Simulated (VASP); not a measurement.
## GW on GaN: a test of the settings

Aim: test the GW correction to the gap of GaN. The starting structure is a computed structure from the Materials Project. Cell and atoms stay as given.

Program: VASP 6.6.1. Level of theory: GW on LDA orbitals, with plane waves and PAW data sets made for GW. Results are calculated unless marked as measured.

## (1) The structure

The structure is cubic, space group F-43m (No. 216). The conventional cell has a = 4.507 Å, b = 4.507 Å, c = 4.507 Å, α = 90.00°, β = 90.00°, γ = 90.00°. Ga has 4 N at 1.95 Å nearest. Nearest to N lie 4 Ga at 1.95 Å. Farther neighbours and most contacts between anions are not listed.

Structure file:

```
Ga N
1.0
     0.00000    2.25350    2.25350
     2.25350    0.00000    2.25350
     2.25350    2.25350    0.00000
Ga N
1 1
Direct
  0.00000 0.00000 0.00000
  0.25000 0.25000 0.25000
```

## (2) G0W0 (response cutoff 100 eV, 4×4×4 mesh)

It reads the orbitals and their derivatives (WAVECAR and WAVEDER) of a run with the empty bands, which follows a ground-state run; neither is shown.

Contents of INCAR:

```
SYSTEM = GaN
PREC = Accurate
ENCUT = 450
ISMEAR = 0
SIGMA = 0.01
LREAL = .FALSE.
GGA = CA
NBANDS = 52
ALGO = EVGW0
NELMGW = 1
ENCUTGW = 100
NOMEGA = 40
PRECFOCK = Fast
NBANDSGW = 20
LWAVE = .FALSE.
LCHARG = .FALSE.
```

Contents of POSCAR:

```
GaN
1.0
    0.0000000000      2.2535006075      2.2535006075
    2.2535006075      0.0000000000      2.2535006075
    2.2535006075      2.2535006075      0.0000000000
Ga N
1 1
Direct
    0.0000000000      0.0000000000      0.0000000000
    0.2500000000      0.2500000000      0.2500000000
```

Contents of KPOINTS:

```
Automatic mesh
0
Gamma
4 4 4
0 0 0
```

Potentials, in the order of the species: Ga_d_GW and N_GW (LDA family, release 64).

On the command line:

```bash
$ mpirun -np 4 vasp_std
```

What it wrote:

```text
[banner, memory and clock lines left out]
running    4 mpi-ranks, on    1 nodes
 distrk:  each k-point on    4 cores,    1 groups
 distr:  one band on    1 cores,    4 groups

 POSCAR found type information on POSCAR GaN
 POSCAR found :  2 types and       2 ions
|                                                                             |
|           W    W    AA    RRRRR   N    N  II  N    N   GGGG   !!!           |
|           W    W   A  A   R    R  NN   N  II  NN   N  G    G  !!!           |
|           W    W  A    A  R    R  N N  N  II  N N  N  G       !!!           |
|           W WW W  AAAAAA  RRRRR   N  N N  II  N  N N  G  GGG   !            |
|           WW  WW  A    A  R   R   N   NN  II  N   NN  G    G                |
|           W    W  A    A  R    R  N    N  II  N    N   GGGG   !!!           |
|                                                                             |
|     The default for ENCUTGWSOFT is different in this version of VASP.       |
|     please manually set ENCUTGWSOFT =100 in the INCAR file.                 |
|                                                                             |

 LDA part: xc-table for (Slater(with rela. corr.)+CA(PZ))
 , standard interpolation
 found WAVECAR, reading the header
 POSCAR, INCAR and KPOINTS ok, starting setup
 FFT: planning ... GRIDC
 FFT: planning ... GRID_SOFT
 FFT: planning ... GRID
 reading WAVECAR
 the WAVECAR file was read successfully
 initial charge from wavefunction
 available memory per node:     65.96 GB, setting MAXMEM to     67538

 The Fermi energy was updated, please check that it is located mid-gap
 values below the HOMO (VB) or above the LUMO (CB) will cause erroneous energies
 E-fermi :   5.7389

 calculate exact exchange contribution
 the WAVEDER file was read successfully
energies w=
    0.000    0.000    0.738    0.000    1.472    0.000    2.197    0.000
    2.910    0.000    3.610    0.000    4.294    0.000    4.963    0.000
    5.617    0.000    6.258    0.000    6.888    0.000    7.508    0.000
    8.124    0.000    8.736    0.000    9.350    0.000    9.968    0.000
   10.595    0.000   11.237    0.000   11.898    0.000   12.585    0.000
   13.304    0.000   14.064    0.000   14.875    0.000   15.749    0.000
   16.702    0.000   17.751    0.000   18.922    0.000   20.247    0.000
   21.769    0.000   23.544    0.000   25.657    0.000   28.225    0.000
   31.426    0.000   35.539    0.000   41.032    0.000   48.739    0.000
   60.321    0.000   79.624    0.000  118.018    0.000  230.464    0.000
 responsefunction array rank=      60
 LDA part: xc-table for (Slater(with rela. corr.)+CA(PZ))
 , standard interpolation

 min. memory requirement per mpi rank     63.5 MB, per node    254.0 MB

 allocating  10 responsefunctions rank=    60
 shmem allocating  40 responsefunctions rank=    60
 response function shared by NCSHMEM nodes    1
 Doing           10  frequencies on each core in blocks of           40
NQ=   1    0.0000    0.0000    0.0000,
|.........|.........|.........|.........|.........|.........|.........|.........
 performed         66000 updates of chi_q(r,r)
[... 26 lines left out ...]
|.........|.........|.........|.........|.........|.........|.........|.........
 performed        959000 updates of chi_q(r,r)
 total number of BLAS operations         22.04 Gflops
 resolving degeneracies of screened two electron integrals

 calculate QP shifts <psi_nk| G(iteration)W_0 |psi_nk>: iteration 1
 entering main loop
```

It took 7.4 s on 4 MPI ranks of AMD EPYC 9R45, shared host; peak memory 0.4 GiB; 28 s of CPU time.

The logs omit lines about the potential files and the build; timing stands in the text.

From OUTCAR (step 2):

```text
ion  position               nearest neighbor table
   1  0.000  0.000  0.000-   2 1.95   2 1.95   2 1.95   2 1.95
   2  0.250  0.250  0.250-   1 1.95   1 1.95   1 1.95   1 1.95

  LATTYP: Found a face centered cubic cell.
 ALAT       =     4.5070012150

 Subroutine GETGRP returns: Found 24 space group operations
 (whereof 24 operations were pure point group operations)

The static configuration has the point symmetry T_d .

 Found      8 irreducible k-points:

   k-points           NKPTS =      8   k-points in BZ     NKDIM =     64   number of bands    NBANDS=     52

   dimension x,y,z NGX =    24 NGY =   24 NGZ =   24
   dimension x,y,z NGXF=    48 NGYF=   48 NGZF=   48

   ENCUT  =  450.0 eV  33.07 Ry    5.75 a.u.   5.51  5.51  5.51*2*pi/ulx,y,z

   NELECT =      18.0000    total number of electrons

  energy-cutoff  :      450.00
  volume of cell :       22.89
      direct lattice vectors                 reciprocal lattice vectors
     0.000000000  2.253500607  2.253500607    -0.221877020  0.221877020  0.221877020
     2.253500607  0.000000000  2.253500607     0.221877020 -0.221877020  0.221877020
     2.253500607  2.253500607  0.000000000     0.221877020  0.221877020 -0.221877020

 k-points in reciprocal lattice and weights: Automatic mesh
   0.00000000  0.00000000  0.00000000       0.016
   0.25000000  0.00000000  0.00000000       0.125
   0.50000000  0.00000000  0.00000000       0.062
   0.25000000  0.25000000  0.00000000       0.094
   0.50000000  0.25000000  0.00000000       0.375
  -0.25000000  0.25000000  0.00000000       0.188
   0.50000000  0.50000000  0.00000000       0.047
  -0.25000000  0.50000000  0.25000000       0.094

 E-fermi :   5.7389

 QP shifts <psi_nk| G(iteration)W_0 |psi_nk>: iteration 1
 for sc-GW calculations column KS-energies equals QP-energies in previous step
 and V_xc(KS)=  KS-energies - (<T + V_ion + V_H > + <T+V_H+V_ion>^1  + <V_x>^1)
 k-point   1 :       0.0000    0.0000    0.0000
  band No.  KS-energies  QP-energies   sigma(KS)   V_xc(KS)     V^pw_x(r,r')   Z            occupation Imag(sigma)
    ...
      6      -8.4609     -11.6208     -26.2997     -21.9667     -35.1510       0.7293       2.0000       0.2521
      7       4.8765       4.7294     -18.0605     -17.8666     -21.4521       0.7588       2.0000       0.1445
      8       4.8765       4.7294     -18.0605     -17.8666     -21.4521       0.7588       2.0000       0.1445
      9       4.8765       4.7294     -18.0605     -17.8666     -21.4521       0.7588       2.0000       0.1445
     10       6.6012       7.5431     -12.4967     -13.6874      -8.8407       0.7910       0.0000      -0.1068
     11      14.9426      16.1637     -10.4070     -11.9509      -5.3651       0.7909       0.0000      -0.1835
     12      14.9426      16.1637     -10.4070     -11.9509      -5.3651       0.7909       0.0000      -0.1835
     13      14.9426      16.1637     -10.4070     -11.9509      -5.3651       0.7909       0.0000      -0.1835
    ...

 k-point   2 :       0.2500    0.0000    0.0000
  band No.  KS-energies  QP-energies   sigma(KS)   V_xc(KS)     V^pw_x(r,r')   Z            occupation Imag(sigma)
    ...
      6      -8.3660     -11.0205     -24.0321     -20.3698     -32.6013       0.7248       2.0000       0.4371
      7       0.9934       0.5081     -16.0340     -15.3827     -19.9203       0.7451       2.0000       0.2065
      8       4.3482       4.1598     -17.6213     -17.3722     -21.0642       0.7566       2.0000       0.1494
      9       4.3482       4.1598     -17.6213     -17.3722     -21.0642       0.7566       2.0000       0.1494
     10       8.8751       9.9939     -12.5891     -14.0192      -8.5720       0.7823       0.0000      -0.1256
     11      13.4629      14.7588     -11.6621     -13.3362      -6.7239       0.7741       0.0000      -0.1881
     12      15.4117      16.6159     -10.6472     -12.1846      -5.4786       0.7833       0.0000      -0.2096
     13      15.4117      16.6159     -10.6472     -12.1846      -5.4786       0.7833       0.0000      -0.2096
    ...

 k-point   3 :       0.5000    0.0000    0.0000
  band No.  KS-energies  QP-energies   sigma(KS)   V_xc(KS)     V^pw_x(r,r')   Z            occupation Imag(sigma)
    ...
      6      -7.0360      -9.1754     -22.5738     -19.6204     -30.7687       0.7244       2.0000       0.5367
      7      -2.2664      -2.7733     -13.9943     -13.2940     -18.5723       0.7239       2.0000       0.3837
      8       3.8954       3.6768     -17.3022     -17.0127     -20.8183       0.7552       2.0000       0.1557
      9       3.8954       3.6768     -17.3022     -17.0127     -20.8183       0.7552       2.0000       0.1557
     10       9.3903      10.5228     -11.5589     -12.9849      -7.2882       0.7942       0.0000      -0.1310
     11      13.4591      14.7442     -12.8318     -14.5494      -7.5773       0.7482       0.0000      -0.2262
     12      15.0279      16.1076     -10.5146     -11.8843      -5.4864       0.7882       0.0000      -0.2003
     13      15.0279      16.1076     -10.5146     -11.8843      -5.4864       0.7882       0.0000      -0.2003
    ...

 k-point   4 :       0.2500    0.2500    0.0000
  band No.  KS-energies  QP-energies   sigma(KS)   V_xc(KS)     V^pw_x(r,r')   Z            occupation Imag(sigma)
    ...
      6      -8.2142     -10.7925     -23.7160     -20.1620     -32.1984       0.7255       2.0000       0.4469
      7       1.4400       0.9909     -16.6286     -16.0272     -20.4741       0.7468       2.0000       0.1918
      8       3.3644       3.0790     -16.8331     -16.4550     -20.3754       0.7547       2.0000       0.1609
      9       3.3644       3.0790     -16.8331     -16.4550     -20.3754       0.7547       2.0000       0.1609
     10       9.3686      10.3801     -12.3146     -13.6058      -8.2815       0.7834       0.0000      -0.1312
     11      12.0617      13.3911     -11.1188     -12.7977      -6.4610       0.7919       0.0000      -0.1507
     12      16.2780      17.0536      -9.9478     -10.9353      -4.8448       0.7854       0.0000      -0.2413
     13      16.6429      17.9836     -11.5208     -13.2751      -5.9238       0.7642       0.0000      -0.2844
    ...

[... 4 further parts left out ...]
```

G0W0 (response cutoff 100 eV, 4×4×4 mesh): the quasiparticle gap on this mesh is 2.814 eV, +1.089 eV from the LDA gap on the same points, with 52 bands.

## (3) G0W0 (response cutoff 160 eV, 4×4×4 mesh)

It reads the orbitals and their derivatives (WAVECAR and WAVEDER) of a run with the empty bands, which follows a ground-state run; neither is shown.

Changes to INCAR since step 2:

```diff
@@ -7,6 +7,6 @@
 GGA = CA
-NBANDS = 52
+NBANDS = 108
 ALGO = EVGW0
 NELMGW = 1
-ENCUTGW = 100
+ENCUTGW = 160
 NOMEGA = 40
```

POSCAR is that of step 2.

KPOINTS is that of step 2.

On the command line:

```bash
$ mpirun -np 4 vasp_std
```

What it wrote:

```text
[banner, memory and clock lines left out]
running    4 mpi-ranks, on    1 nodes
[...]
|                                                                             |
|           W    W    AA    RRRRR   N    N  II  N    N   GGGG   !!!           |
|           W    W   A  A   R    R  NN   N  II  NN   N  G    G  !!!           |
|           W    W  A    A  R    R  N N  N  II  N N  N  G       !!!           |
|           W WW W  AAAAAA  RRRRR   N  N N  II  N  N N  G  GGG   !            |
|           WW  WW  A    A  R   R   N   NN  II  N   NN  G    G                |
|           W    W  A    A  R    R  N    N  II  N    N   GGGG   !!!           |
|                                                                             |
|     The default for ENCUTGWSOFT is different in this version of VASP.       |
|     please manually set ENCUTGWSOFT =160 in the INCAR file.                 |
|                                                                             |

 LDA part: xc-table for (Slater(with rela. corr.)+CA(PZ))
[...]
total number of BLAS operations         60.43 Gflops
NQ=   4    0.2500    0.2500    0.0000,
|.........|.........|.........|.........|.........|.........|.........|.........
[... 13 lines left out ...]
 total number of BLAS operations        163.72 Gflops
NQ=   8   -0.2500    0.5000    0.2500,
|.........|.........|.........|.........|.........|.........|.........|.........
 performed       2084000 updates of chi_q(r,r)
 total number of BLAS operations        188.07 Gflops
 resolving degeneracies of screened two electron integrals

 calculate QP shifts <psi_nk| G(iteration)W_0 |psi_nk>: iteration 1
 entering main loop
[key lines of the parts left out:]
E-fermi :   5.7389
```

Wall time 13 s (4 MPI ranks); peak memory 0.47 GiB; 50 s of CPU time.

Parts of OUTCAR (step 3):

```text
 QP shifts <psi_nk| G(iteration)W_0 |psi_nk>: iteration 1
 for sc-GW calculations column KS-energies equals QP-energies in previous step
 and V_xc(KS)=  KS-energies - (<T + V_ion + V_H > + <T+V_H+V_ion>^1  + <V_x>^1)
 k-point   1 :       0.0000    0.0000    0.0000
  band No.  KS-energies  QP-energies   sigma(KS)   V_xc(KS)     V^pw_x(r,r')   Z            occupation Imag(sigma)
    ...
      6      -8.4609     -11.1553     -25.6787     -21.9667     -35.1510       0.7259       2.0000       0.2345
      7       4.8765       4.4687     -18.4071     -17.8666     -21.4521       0.7545       2.0000       0.1435
      8       4.8765       4.4687     -18.4071     -17.8666     -21.4521       0.7545       2.0000       0.1435
      9       4.8765       4.4687     -18.4071     -17.8666     -21.4521       0.7545       2.0000       0.1435
     10       6.6012       7.3209     -12.7709     -13.6874      -8.8407       0.7853       0.0000      -0.0848
     11      14.9426      15.9289     -10.6990     -11.9509      -5.3651       0.7879       0.0000      -0.1427
     12      14.9426      15.9289     -10.6990     -11.9509      -5.3651       0.7879       0.0000      -0.1427
     13      14.9426      15.9289     -10.6990     -11.9509      -5.3651       0.7879       0.0000      -0.1427
    ...

[... 1 part as in an earlier step ...]

[... 2 further parts left out ...]
[key lines of the parts left out:]
E-fermi :   5.7389
```

G0W0 (response cutoff 160 eV, 4×4×4 mesh): the quasiparticle gap on this mesh is 2.852 eV, +1.127 eV from the LDA gap on the same points, with 108 bands.

## (4) G0W0 (response cutoff 240 eV, 4×4×4 mesh)

It reads the orbitals and their derivatives (WAVECAR and WAVEDER) of a run with the empty bands, which follows a ground-state run; neither is shown.

Changes to INCAR since step 3:

```diff
@@ -7,6 +7,6 @@
 GGA = CA
-NBANDS = 108
+NBANDS = 196
 ALGO = EVGW0
 NELMGW = 1
-ENCUTGW = 160
+ENCUTGW = 240
 NOMEGA = 40
```

POSCAR is that of step 3.

KPOINTS is that of step 3.

On the command line:

```bash
$ mpirun -np 4 vasp_std
```

What it wrote:

```text
[banner, memory and clock lines left out]
running    4 mpi-ranks, on    1 nodes
[...]
|                                                                             |
|           W    W    AA    RRRRR   N    N  II  N    N   GGGG   !!!           |
|           W    W   A  A   R    R  NN   N  II  NN   N  G    G  !!!           |
|           W    W  A    A  R    R  N N  N  II  N N  N  G       !!!           |
|           W WW W  AAAAAA  RRRRR   N  N N  II  N  N N  G  GGG   !            |
|           WW  WW  A    A  R   R   N   NN  II  N   NN  G    G                |
|           W    W  A    A  R    R  N    N  II  N    N   GGGG   !!!           |
|                                                                             |
|     The default for ENCUTGWSOFT is different in this version of VASP.       |
|     please manually set ENCUTGWSOFT =240 in the INCAR file.                 |
|                                                                             |

 LDA part: xc-table for (Slater(with rela. corr.)+CA(PZ))
[...]
total number of BLAS operations        333.94 Gflops
NQ=   4    0.2500    0.2500    0.0000,
|.........|.........|.........|.........|.........|.........|.........|.........
 performed       1706000 updates of chi_q(r,r)
 total number of BLAS operations        496.39 Gflops
NQ=   5    0.5000    0.2500    0.0000,
|.........|.........|.........|.........|.........|.........|.........|.........
 performed       2376000 updates of chi_q(r,r)
 total number of BLAS operations        694.02 Gflops
NQ=   6   -0.2500    0.2500    0.0000,
|.........|.........|.........|.........|.........|.........|.........|.........
 performed       2983000 updates of chi_q(r,r)
 total number of BLAS operations        873.16 Gflops
NQ=   7    0.5000    0.5000    0.0000,
|.........|.........|.........|.........|.........|.........|.........|.........
 performed       3370000 updates of chi_q(r,r)
 total number of BLAS operations        985.19 Gflops
NQ=   8   -0.2500    0.5000    0.2500,
|.........|.........|.........|.........|.........|.........|.........|.........
 performed       3851000 updates of chi_q(r,r)
 total number of BLAS operations       1139.42 Gflops
 resolving degeneracies of screened two electron integrals

 calculate QP shifts <psi_nk| G(iteration)W_0 |psi_nk>: iteration 1
 entering main loop
[key lines of the parts left out:]
E-fermi :   5.7389
```

Wall time 26 s (4 MPI ranks); peak memory 0.67 GiB; 1.7 min of CPU time.

Parts of OUTCAR (step 4):

```text
 QP shifts <psi_nk| G(iteration)W_0 |psi_nk>: iteration 1
 for sc-GW calculations column KS-energies equals QP-energies in previous step
 and V_xc(KS)=  KS-energies - (<T + V_ion + V_H > + <T+V_H+V_ion>^1  + <V_x>^1)
 k-point   1 :       0.0000    0.0000    0.0000
  band No.  KS-energies  QP-energies   sigma(KS)   V_xc(KS)     V^pw_x(r,r')   Z            occupation Imag(sigma)
    ...
      6      -8.4609     -11.0139     -25.4887     -21.9667     -35.1510       0.7249       2.0000       0.2022
      7       4.8765       4.2901     -18.6453     -17.8666     -21.4521       0.7530       2.0000       0.0468
      8       4.8765       4.2901     -18.6453     -17.8666     -21.4521       0.7530       2.0000       0.0468
      9       4.8765       4.2901     -18.6453     -17.8666     -21.4521       0.7530       2.0000       0.0468
     10       6.6012       7.1663     -12.9674     -13.6874      -8.8407       0.7848       0.0000      -0.1468
     11      14.9426      15.8326     -10.8231     -11.9509      -5.3651       0.7891       0.0000      -0.2017
     12      14.9426      15.8326     -10.8231     -11.9509      -5.3651       0.7891       0.0000      -0.2017
     13      14.9426      15.8326     -10.8231     -11.9509      -5.3651       0.7891       0.0000      -0.2017
    ...

[... 1 part as in an earlier step ...]

[... 2 further parts left out ...]
[key lines of the parts left out:]
E-fermi :   5.7389
```

G0W0 (response cutoff 240 eV, 4×4×4 mesh): the quasiparticle gap on this mesh is 2.876 eV, +1.151 eV from the LDA gap on the same points, with 196 bands.

## Rerun on a finer frequency grid

The frequency grid of the run of step 2 drew no warning, which doesn't mean that it is fine enough. The input set NOMEGA = 40 and nothing else about the grid, which reaches 230 eV with a spacing of 0.63 eV near 10 eV. Unless CSHIFT is set, fewer frequencies also mean a wider broadening of the response, and a wide broadening shifts the quasiparticle levels.

The cure is more frequencies, with the end of the grid's dense part (OMEGAMAX) set by hand. CSHIFT is fixed as well, or the broadening would change with every grid. After a fresh ground state and empty bands, the GW step runs with these changes:

```diff
-NOMEGA = 40
+NOMEGA = 384
+MAXMEM = 1400
+OMEGAMAX = 30
+CSHIFT = 0.2
```

MAXMEM only caps each rank's memory. Started by `mpirun -np 4 vasp_std`, it gives these band edges in OUTCAR:

```text
 k-point   1 :       0.0000    0.0000    0.0000
  band No.  KS-energies  QP-energies   sigma(KS)   V_xc(KS)     V^pw_x(r,r')   Z            occupation Imag(sigma)
    ...
      9       4.8765       4.7605     -18.0213     -17.8665     -21.4520       0.7495       2.0000       0.0432
     10       6.6012       7.4976     -12.5294     -13.6874      -8.8407       0.7741       0.0000      -0.0410
```

The series that tests it:

| run | NOMEGA | OMEGAMAX (eV) | CSHIFT (eV) | spacing near 10 eV (eV) | gap (eV) | wall time |
| --- | --- | --- | --- | --- | --- | --- |
| first run | 40 | default | default | 0.63 | 2.814 | 7.4 s |
| the same again | 40 | default | default | 0.63 | 2.814 | 12 s |
| test | 192 | 30 | 0.4 | 0.30 | 2.763 | 13 s |
| test | 192 | 30 | 0.2 | 0.30 | 2.728 | 14 s |
| rerun | 384 | 30 | 0.2 | 0.15 | 2.737 | 18 s |

Doubling the grid from 192 to 384 points moves the gap by 9 meV. Halving the broadening from 0.4 to 0.2 eV moves it by 35 meV. The rerun is thus converged in the frequency integration to about 0.04 eV. The first run was on 4 MPI ranks of AMD EPYC 9R45 (Zen 5), shared host. The new runs used another build of VASP 6.6.1, on 4 MPI ranks of AMD EPYC (Zen 4) in a virtual machine, shared host.

Each of these GW runs was repeated in this way:

| run | first gap (eV) | rerun (eV) | change (eV) | NOMEGA | last doubling (eV) | wall time, on various hosts |
| --- | --- | --- | --- | --- | --- | --- |
| G0W0 on LDA, 52 bands, ENCUTGW 100 eV (step 2) | 2.814 | 2.737 | -0.077 | 40 → 384 | +0.009 | 7.4 s (4 ranks) → 18 s (4 ranks) |
| G0W0 on LDA, 108 bands, ENCUTGW 160 eV (step 3) | 2.852 | 2.789 | -0.063 | 40 → 384 | +0.006 | 13 s (4 ranks) → 31 s (4 ranks) |
| G0W0 on LDA, 196 bands, ENCUTGW 240 eV (step 4) | 2.876 | 2.800 | -0.076 | 40 → 384 | +0.002 | 26 s (4 ranks) → 71 s (7 ranks) |

The coarse grids put every gap too high, by 0.06 to 0.08 eV. The reruns' values replace them. Differences between these gaps change by up to 0.013 eV. Any other number above that rests on the quasiparticle levels is still that of the coarse grid. The reruns keep the bands, response cutoff and k mesh of the first, so they say nothing about convergence in those.

[end of part 1 of 2]

[Lines on the potential files, build, host, timing and source positions are cut from VASP's logs without a mark.]

[Logs are printed without paths, hosts, clocks, repeated set-up lines and the standing remarks that a program may print on its own settings, such as how far it seeks lower states.]

[Hosts, paths, dates, database ids (printed as entryN), source tags and the programs' standing remarks are cut or masked in the printed files.]
